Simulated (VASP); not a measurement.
The system is SiMo3.

```
CELL_PARAMETERS angstrom
4.96866 -0.01227 0.01646
-0.01227 4.78925 -0.00318
0.01646 -0.00318 4.94446
ATOMIC_POSITIONS crystal
Si 0.99205 0.98163 0.99749
Si 0.50256 0.50362 0.49102
Mo 0.27952 0.49108 0.98824
Mo 0.74401 0.49960 0.01358
Mo 0.99830 0.23911 0.49539
Mo 0.02152 0.75246 0.49918
Mo 0.51136 0.00918 0.25538
Mo 0.50702 0.99663 0.74638
```

The cell was built by a generator and needn't be a form met in nature.

| Quantity | Value |
| --- | --- |
| Program | VASP 6.6.1 |
| Task | relaxation of cell and atoms |
| Functional | PBE |
| Potentials or basis | VASP PAW PBE potentials, release 64 (Si, Mo_sv) |
| Cutoff | 520 eV |
| k mesh | 5 × 5 × 5 |
| Occupations | gaussian, width 0.15 eV |
| Spin | no spin polarisation |

At the start: pressure 3.8 GPa; volume 14.71 Å³/atom.

**Question.** How do energy, volume and symmetry change on relaxing?

**Answer.** Over 15 steps the energy falls by 76.5 meV/atom and the volume is 14.75 Å³/atom (+0.3 %); space group Pm-3n (No. 223, to 0.05 Å).

Step by step:
| step | energy change (eV) | largest force (eV/Å) | pressure (GPa) | volume (Å³) |
| --- | --- | --- | --- | --- |
| 1 | 0.0000 | 2.9125 | 3.82 | 117.66 |
| 2 | -0.3102 | 1.2439 | -9.72 | 123.64 |
| 3 | -0.4622 | 0.6474 | -6.02 | 121.33 |
| 4 | -0.3989 | 1.5785 | 9.82 | 114.00 |
| 5 | -0.5643 | 0.6471 | 0.32 | 117.98 |
| 6 | -0.6019 | 0.2677 | 0.50 | 117.85 |
| 7 | -0.6037 | 0.2106 | 0.52 | 117.82 |
| 8 | -0.6088 | 0.0989 | -0.93 | 118.51 |
| 9 | -0.6088 | 0.1114 | -0.80 | 118.43 |
| 10 | -0.6105 | 0.1445 | 0.56 | 117.82 |
| 11 | -0.6111 | 0.0919 | 0.17 | 118.03 |
| 12 | -0.6120 | 0.0434 | 0.01 | 118.08 |
| 13 | -0.6120 | 0.0352 | -0.07 | 118.10 |
| 14 | -0.6120 | 0.0315 | -0.07 | 118.10 |
| 15 | -0.6122 | 0.0154 | -0.03 | 118.02 |

Final structure:
```
Si Mo
1.0
     4.90457    0.00007   -0.00021
    -0.00011    4.90545    0.00022
    -0.00024    0.00019    4.90521
Si Mo
2 6
Direct
  0.00737 0.99657 0.99838
  0.50740 0.49680 0.49842
  0.25704 0.49663 0.99843
  0.75699 0.49653 0.99819
  0.00697 0.24671 0.49825
  0.00680 0.74676 0.49828
  0.50691 0.99666 0.24835
  0.50685 0.99666 0.74836
```

Time and hardware: the PBE cell relaxation behind this (8 atoms in its input) took 4.6 min (wall time) on 4 MPI ranks of Intel Xeon Platinum 8559C (Emerald Rapids). The command was `mpirun -np 4 vasp_std > vasp.out`. The host was shared, so the time is rough.

Follow-up:

The output of the VASP run above holds a warning:

```
You have a (more or less) 'small supercell' and for smaller cells
it is recommended to use the reciprocal-space projection scheme!
The real-space optimization is not efficient for small cells and it
is also less accurate ...
Therefore, set LREAL=.FALSE. in the INCAR file.
```

LREAL = Auto evaluates the projectors on a real-space grid. That approximation is meant to save time in large cells, and LREAL = .FALSE. avoids its error.

So the calculation was run again with this line in the INCAR, all else as before:

```
LREAL = .FALSE.
```

The warning no longer appears.

|  | first run | second run |
| --- | --- | --- |
| relaxed volume per atom (Å³) | 14.75 | 14.76 |
| relaxed length of the first cell vector (Å) | 4.905 | 4.905 |
| relaxed length of the second cell vector (Å) | 4.905 | 4.906 |
| relaxed length of the third cell vector (Å) | 4.905 | 4.906 |

Here the values hardly move, which could only be known by checking.

Both runs used VASP 6.6.1, the later one in a build with local bug fixes. The second took 14 min on one core of an Intel Xeon 6975P-C, on a shared host.
